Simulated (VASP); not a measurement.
# GW on NiO, part 5 of 9

Wanted: how far GW moves the Kohn-Sham levels of NiO. The cell is of the rock-salt type, one of the forms listed for this formula. The start is a cell from a database of measured crystal structures.

VASP 6.6.1, plane waves and PAW; the level of theory is named at each step.

Still holding for the runs below: The cell holds one magnetic atom, so no antiferromagnetic order fits into it.

So far, quasiparticle gap on the mesh (eV): step 4 (evGW0) 2.66.

**5. evGW**

This step: evGW on LDA+U, spin-polarised from a ferromagnetic start (one magnetic atom a cell); plane waves and PAW (Ni_GW, O_GW) (VASP 6.6.1).

The levels are updated in both G and W; wider gaps weaken the screening and open the gap further. The Hubbard tags are dropped, since the self-energy takes the place of U.

Contents of INCAR:

```
SYSTEM = NiO
PREC = Accurate
ENCUT = 440
ISMEAR = 0
SIGMA = 0.01
LREAL = .FALSE.
GGA = CA
NBANDS = 100
ISPIN = 2
MAGMOM = 1 0
LASPH = .TRUE.
LMAXMIX = 4
ALGO = EVGW
NELMGW = 4
ENCUTGW = 180
NOMEGA = 48
PRECFOCK = Fast
NBANDSGW = 20
LWAVE = .FALSE.
LCHARG = .FALSE.
```

Contents of POSCAR:

```
NiO
1.0
    0.0000000000      2.0859016414      2.0859016414
    2.0859016414      0.0000000000      2.0859016414
    2.0859016414      2.0859016414      0.0000000000
Ni O
1 1
Direct
    0.0000000000      0.0000000000      0.0000000000
    0.5000000000      0.5000000000      0.5000000000
```

Contents of KPOINTS:

```
Automatic mesh
0
Gamma
8 8 8
0 0 0
```

Potentials, in the order of the species: Ni_GW and O_GW (LDA family, release 64).

On the command line:

```console
$ mpirun -np 4 vasp_std
```

Log:

```text
[banner, memory and clock lines left out]
running    4 mpi-ranks, on    1 nodes
 distrk:  each k-point on    4 cores,    1 groups
 distr:  one band on    1 cores,    4 groups

 POSCAR found type information on POSCAR NiO
 POSCAR found :  2 types and       2 ions
 [... a notice as in an earlier step ...]

 LDA part: xc-table for (Slater(with rela. corr.)+CA(PZ))
 , standard interpolation
 found WAVECAR, reading the header
 POSCAR, INCAR and KPOINTS ok, starting setup
 FFT: planning ... GRIDC
 FFT: planning ... GRID_SOFT
 FFT: planning ... GRID
 reading WAVECAR
 the WAVECAR file was read successfully
 initial charge from wavefunction
 available memory per node:     67.38 GB, setting MAXMEM to     69000

 The Fermi energy was updated, please check that it is located mid-gap
 values below the HOMO (VB) or above the LUMO (CB) will cause erroneous energies
 E-fermi :   4.2366

 calculate exact exchange contribution
 the WAVEDER file was read successfully
energies w=
    0.000    0.000    0.794    0.000    1.584    0.000    2.368    0.000
    3.144    0.000    3.908    0.000    4.659    0.000    5.398    0.000
    6.122    0.000    6.833    0.000    7.532    0.000    8.219    0.000
    8.896    0.000    9.565    0.000   10.228    0.000   10.888    0.000
   11.546    0.000   12.206    0.000   12.870    0.000   13.541    0.000
   14.223    0.000   14.919    0.000   15.634    0.000   16.372    0.000
   17.139    0.000   17.939    0.000   18.780    0.000   19.670    0.000
   20.618    0.000   21.637    0.000   22.737    0.000   23.938    0.000
   25.259    0.000   26.726    0.000   28.373    0.000   30.242    0.000
   32.390    0.000   34.893    0.000   37.857    0.000   41.429    0.000
   45.828    0.000   51.385    0.000   58.628    0.000   68.459    0.000
   82.548    0.000  104.374    0.000  142.590    0.000  226.329    0.000
 responsefunction array rank=     116
 LDA part: xc-table for (Slater(with rela. corr.)+CA(PZ))
 , standard interpolation

 min. memory requirement per mpi rank    756.1 MB, per node   3024.3 MB

 allocating  12 responsefunctions rank=   116
 shmem allocating  48 responsefunctions rank=   116
 response function shared by NCSHMEM nodes    1
 Doing           12  frequencies on each core in blocks of           48
NQ=   1    0.0000    0.0000    0.0000,
|.........|.........|.........|.........|.........|.........|.........|.........|.........|.........|.........|.........
 performed       1737000 updates of chi_q(r,r)
 total number of BLAS operations        177.47 Gflops
NQ=   2    0.1250    0.0000    0.0000,
|.........|.........|.........|.........|.........|.........|.........|.........|.........|.........|.........|.........
 performed       4906000 updates of chi_q(r,r)
 total number of BLAS operations        467.75 Gflops
NQ=   3    0.2500    0.0000    0.0000,
|.........|.........|.........|.........|.........|.........|.........|.........|.........|.........|.........|.........
 performed       8075000 updates of chi_q(r,r)
 total number of BLAS operations        711.25 Gflops
NQ=   4    0.3750    0.0000    0.0000,
|.........|.........|.........|.........|.........|.........|.........|.........|.........|.........|.........|.........
 performed      11244000 updates of chi_q(r,r)
 total number of BLAS operations        959.75 Gflops
NQ=   5    0.5000    0.0000    0.0000,
|.........|.........|.........|.........|.........|.........|.........|.........|.........|.........|.........|.........
 performed      13613000 updates of chi_q(r,r)
 total number of BLAS operations       1180.83 Gflops
NQ=   6    0.1250    0.1250    0.0000,
|.........|.........|.........|.........|.........|.........|.........|.........|.........|.........|.........|.........
 performed      16422000 updates of chi_q(r,r)
 total number of BLAS operations       1428.61 Gflops
NQ=   7    0.2500    0.1250    0.0000,
|.........|.........|.........|.........|.........|.........|.........|.........|.........|.........|.........|.........
 performed      21223000 updates of chi_q(r,r)
 total number of BLAS operations       1805.07 Gflops
NQ=   8    0.3750    0.1250    0.0000,
|.........|.........|.........|.........|.........|.........|.........|.........|.........|.........|.........|.........
 performed      26024000 updates of chi_q(r,r)
 total number of BLAS operations       2189.17 Gflops
NQ=   9    0.5000    0.1250    0.0000,
|.........|.........|.........|.........|.........|.........|.........|.........|.........|.........|.........|.........
 performed      30825000 updates of chi_q(r,r)
 total number of BLAS operations       2565.63 Gflops
NQ=  10   -0.3750    0.1250    0.0000,
|.........|.........|.........|.........|.........|.........|.........|.........|.........|.........|.........|.........
 performed      35626000 updates of chi_q(r,r)
 total number of BLAS operations       2957.45 Gflops
NQ=  11   -0.2500    0.1250    0.0000,
|.........|.........|.........|.........|.........|.........|.........|.........|.........|.........|.........|.........
 performed      40427000 updates of chi_q(r,r)
 total number of BLAS operations       3341.55 Gflops
NQ=  12   -0.1250    0.1250    0.0000,
|.........|.........|.........|.........|.........|.........|.........|.........|.........|.........|.........|.........
 performed      44156000 updates of chi_q(r,r)
 total number of BLAS operations       3610.81 Gflops
NQ=  13    0.2500    0.2500    0.0000,
|.........|.........|.........|.........|.........|.........|.........|.........|.........|.........|.........|.........
 performed      46965000 updates of chi_q(r,r)
 total number of BLAS operations       3840.07 Gflops
NQ=  14    0.3750    0.2500    0.0000,
|.........|.........|.........|.........|.........|.........|.........|.........|.........|.........|.........|.........
 performed      51766000 updates of chi_q(r,r)
 total number of BLAS operations       4208.96 Gflops
NQ=  15    0.5000    0.2500    0.0000,
|.........|.........|.........|.........|.........|.........|.........|.........|.........|.........|.........|.........
 performed      56567000 updates of chi_q(r,r)
 total number of BLAS operations       4593.06 Gflops
NQ=  16   -0.3750    0.2500    0.0000,
|.........|.........|.........|.........|.........|.........|.........|.........|.........|.........|.........|.........
 performed      61368000 updates of chi_q(r,r)
 total number of BLAS operations       4977.16 Gflops
NQ=  17   -0.2500    0.2500    0.0000,
|.........|.........|.........|.........|.........|.........|.........|.........|.........|.........|.........|.........
 performed      65097000 updates of chi_q(r,r)
 total number of BLAS operations       5257.87 Gflops
[...]
performed     114789000 updates of chi_q(r,r)
 total number of BLAS operations       9217.61 Gflops
 resolving degeneracies of screened two electron integrals

 calculate QP shifts <psi_nk| G(iteration)W_0 |psi_nk>: iteration 3
 allocating  12 responsefunctions rank=   116
 shmem allocating  48 responsefunctions rank=   116
 response function shared by NCSHMEM nodes    1
 Doing           12  frequencies on each core in blocks of           48
NQ=   1    0.0000    0.0000    0.0000,
|.........|.........|.........|.........|.........|.........|.........|.........|.........|.........|.........|.........
 performed       1737000 updates of chi_q(r,r)
 total number of BLAS operations        177.47 Gflops
NQ=   2    0.1250    0.0000    0.0000,
|.........|.........|.........|.........|.........|.........|.........|.........|.........|.........|.........|.........
 performed       4906000 updates of chi_q(r,r)
 total number of BLAS operations        467.75 Gflops
NQ=   3    0.2500    0.0000    0.0000,
|.........|.........|.........|.........|.........|.........|.........|.........|.........|.........|.........|.........
 performed       8075000 updates of chi_q(r,r)
 total number of BLAS operations        711.25 Gflops
NQ=   4    0.3750    0.0000    0.0000,
|.........|.........|.........|.........|.........|.........|.........|.........|.........|.........|.........|.........
 performed      11244000 updates of chi_q(r,r)
 total number of BLAS operations        959.75 Gflops
NQ=   5    0.5000    0.0000    0.0000,
|.........|.........|.........|.........|.........|.........|.........|.........|.........|.........|.........|.........
 performed      13613000 updates of chi_q(r,r)
 total number of BLAS operations       1180.83 Gflops
NQ=   6    0.1250    0.1250    0.0000,
|.........|.........|.........|.........|.........|.........|.........|.........|.........|.........|.........|.........
 performed      16422000 updates of chi_q(r,r)
 total number of BLAS operations       1428.61 Gflops
NQ=   7    0.2500    0.1250    0.0000,
|.........|.........|.........|.........|.........|.........|.........|.........|.........|.........|.........|.........
 performed      21223000 updates of chi_q(r,r)
 total number of BLAS operations       1805.07 Gflops
NQ=   8    0.3750    0.1250    0.0000,
|.........|.........|.........|.........|.........|.........|.........|.........|.........|.........|.........|.........
 performed      26024000 updates of chi_q(r,r)
 total number of BLAS operations       2189.17 Gflops
NQ=   9    0.5000    0.1250    0.0000,
|.........|.........|.........|.........|.........|.........|.........|.........|.........|.........|.........|.........
 performed      30825000 updates of chi_q(r,r)
 total number of BLAS operations       2565.63 Gflops
NQ=  10   -0.3750    0.1250    0.0000,
|.........|.........|.........|.........|.........|.........|.........|.........|.........|.........|.........|.........
 performed      35626000 updates of chi_q(r,r)
 total number of BLAS operations       2957.45 Gflops
NQ=  11   -0.2500    0.1250    0.0000,
|.........|.........|.........|.........|.........|.........|.........|.........|.........|.........|.........|.........
 performed      40427000 updates of chi_q(r,r)
 total number of BLAS operations       3341.55 Gflops
NQ=  12   -0.1250    0.1250    0.0000,
|.........|.........|.........|.........|.........|.........|.........|.........|.........|.........|.........|.........
 performed      44156000 updates of chi_q(r,r)
 total number of BLAS operations       3610.81 Gflops
NQ=  13    0.2500    0.2500    0.0000,
|.........|.........|.........|.........|.........|.........|.........|.........|.........|.........|.........|.........
 performed      46965000 updates of chi_q(r,r)
 total number of BLAS operations       3840.07 Gflops
NQ=  14    0.3750    0.2500    0.0000,
|.........|.........|.........|.........|.........|.........|.........|.........|.........|.........|.........|.........
 performed      51766000 updates of chi_q(r,r)
 total number of BLAS operations       4208.96 Gflops
NQ=  15    0.5000    0.2500    0.0000,
|.........|.........|.........|.........|.........|.........|.........|.........|.........|.........|.........|.........
 performed      56567000 updates of chi_q(r,r)
 total number of BLAS operations       4593.06 Gflops
NQ=  16   -0.3750    0.2500    0.0000,
|.........|.........|.........|.........|.........|.........|.........|.........|.........|.........|.........|.........
 performed      61368000 updates of chi_q(r,r)
 total number of BLAS operations       4977.16 Gflops
NQ=  17   -0.2500    0.2500    0.0000,
|.........|.........|.........|.........|.........|.........|.........|.........|.........|.........|.........|.........
 performed      65097000 updates of chi_q(r,r)
 total number of BLAS operations       5257.87 Gflops
NQ=  18    0.3750    0.3750    0.0000,
|.........|.........|.........|.........|.........|.........|.........|.........|.........|.........|.........|.........
 performed      67906000 updates of chi_q(r,r)
 total number of BLAS operations       5482.62 Gflops
NQ=  19    0.5000    0.3750    0.0000,
|.........|.........|.........|.........|.........|.........|.........|.........|.........|.........|.........|.........
 performed      72707000 updates of chi_q(r,r)
 total number of BLAS operations       5874.44 Gflops
NQ=  20   -0.3750    0.3750    0.0000,
|.........|.........|.........|.........|.........|.........|.........|.........|.........|.........|.........|.........
 performed      76436000 updates of chi_q(r,r)
 total number of BLAS operations       6178.78 Gflops
NQ=  21    0.5000    0.5000    0.0000,
|.........|.........|.........|.........|.........|.........|.........|.........|.........|.........|.........|.........
 performed      78621000 updates of chi_q(r,r)
 total number of BLAS operations       6326.75 Gflops
NQ=  22    0.3750    0.2500    0.1250,
|.........|.........|.........|.........|.........|.........|.........|.........|.........|.........|.........|.........
 performed      83470000 updates of chi_q(r,r)
 total number of BLAS operations       6699.33 Gflops
NQ=  23    0.5000    0.2500    0.1250,
|.........|.........|.........|.........|.........|.........|.........|.........|.........|.........|.........|.........
 performed      89071000 updates of chi_q(r,r)
 total number of BLAS operations       7138.51 Gflops
NQ=  24   -0.3750    0.2500    0.1250,
|.........|.........|.........|.........|.........|.........|.........|.........|.........|.........|.........|.........
 performed      93456000 updates of chi_q(r,r)
 total number of BLAS operations       7461.83 Gflops
NQ=  25    0.5000    0.3750    0.1250,
|.........|.........|.........|.........|.........|.........|.........|.........|.........|.........|.........|.........
 performed      98305000 updates of chi_q(r,r)
 total number of BLAS operations       7865.45 Gflops
NQ=  26   -0.3750    0.3750    0.1250,
|.........|.........|.........|.........|.........|.........|.........|.........|.........|.........|.........|.........
 performed     103906000 updates of chi_q(r,r)
 total number of BLAS operations       8322.55 Gflops
NQ=  27   -0.2500    0.3750    0.1250,
|.........|.........|.........|.........|.........|.........|.........|.........|.........|.........|.........|.........
 performed     108243000 updates of chi_q(r,r)
 total number of BLAS operations       8669.54 Gflops
NQ=  28   -0.3750    0.5000    0.1250,
|.........|.........|.........|.........|.........|.........|.........|.........|.........|.........|.........|.........
 performed     111972000 updates of chi_q(r,r)
 total number of BLAS operations       8992.22 Gflops
NQ=  29   -0.2500    0.5000    0.2500,
|.........|.........|.........|.........|.........|.........|.........|.........|.........|.........|.........|.........
 performed     114789000 updates of chi_q(r,r)
 total number of BLAS operations       9217.61 Gflops
 resolving degeneracies of screened two electron integrals

 calculate QP shifts <psi_nk| G(iteration)W_0 |psi_nk>: iteration 4
 entering main loop
```

It took 24 min on 4 MPI ranks of Intel Xeon 6975P-C (Granite Rapids), shared host; peak memory 2.3 GiB.

**Rerun on a finer frequency grid**

The main run discussed here is from another part, so its input isn't shown above.

VASP gave no warning about it, but the frequency grid of the run of evGW0 on LDA+U for NiO with 100 bands and a gap of 2.655 eV is coarse. NOMEGA = 48 has to cover frequencies up to 226 eV, and near 10 eV its points are 0.66 eV apart. A coarse grid also brings a wide broadening, because the default CSHIFT goes as OMEGAMAX/NOMEGA, and that shifts the quasiparticle levels.

The cure is more frequencies, with the end of the grid's dense part (OMEGAMAX) set by hand. CSHIFT is fixed as well, or the broadening would change with every grid. After a fresh ground state and empty bands, the GW step runs with these changes:

```diff
-NOMEGA = 48
+NOMEGA = 384
+MAXMEM = 1400
+OMEGAMAX = 30
+CSHIFT = 0.2
```

MAXMEM only caps each rank's memory. The series that tests it:

| run | NOMEGA | OMEGAMAX (eV) | CSHIFT (eV) | spacing near 10 eV (eV) | gap (eV) | wall time |
| --- | --- | --- | --- | --- | --- | --- |
| first run | 48 | default | default | 0.66 | 2.655 | 25 min |
| the same again | 48 | default | default | 0.66 | 2.655 | 33 min |
| test | 192 | 30 | 0.4 | 0.30 | 2.642 | 40 min |
| test | 192 | 30 | 0.2 | 0.30 | 2.589 | 49 min |
| rerun | 384 | 30 | 0.2 | 0.15 | 2.593 | 41 min |
| test | 384 | 30 | 0.1 | 0.15 | 2.574 | 34 min |

Doubling the grid from 192 to 384 points moves the gap by 4 meV. Halving the broadening from 0.4 to 0.2 eV moves it by 53 meV, and halving it again by 19 meV. The first run was on 4 MPI ranks of Intel Xeon 6975P-C (Granite Rapids), shared host. The new runs used another build of VASP 6.6.1, on 10 MPI ranks of AMD EPYC (Zen 4) in a virtual machine, shared host.

Each of these GW runs was repeated in this way:

| run | first gap (eV) | rerun (eV) | change (eV) | direct gap (eV) | NOMEGA | last doubling (eV) | wall time, on various hosts |
| --- | --- | --- | --- | --- | --- | --- | --- |
| evGW0 on LDA+U | 2.655 | 2.593 | -0.062 | 3.661 → 3.598 | 48 → 384 | +0.004 | 25 min (4 ranks) → 41 min (10 ranks) |
| evGW on LDA+U (step 5) | 3.243 | 3.202 | -0.041 | 4.302 → 4.263 | 48 → 384 | +0.003 | 24 min (4 ranks) → 39 min (10 ranks) |

The gaps move by -0.062 to -0.041 eV. Anything else that rests on VASP's first quasiparticle levels still carries the first grid's error. Convergence in the bands, the response cutoff and the k mesh is a separate matter, which this test doesn't settle.

- EvGW0 on LDA+U. The last of its 4 passes still moves the gap by 0.03 eV, so it hasn't reached self-consistency.
- EvGW on LDA+U (step 5). The last of its 4 passes still moves the gap by 0.14 eV, so it hasn't reached self-consistency.

[end of part 5 of 9]

[Lines on the potential files, build, host, timing and source positions are cut from VASP's logs without a mark.]

[Logs are printed without paths, hosts, clocks, repeated set-up lines and the standing remarks that a program may print on its own settings, such as how far it seeks lower states.]

[Hosts, paths, dates, database ids (printed as entryN), source tags and the programs' standing remarks are cut or masked in the printed files.]

[Pressures printed for these runs are not shown converged in the cutoff: they can be off by several GPa and have the wrong sign.]

[In band tables of VASP the shares of atoms and orbitals are scaled to a sum of 1 inside the atoms' spheres.]
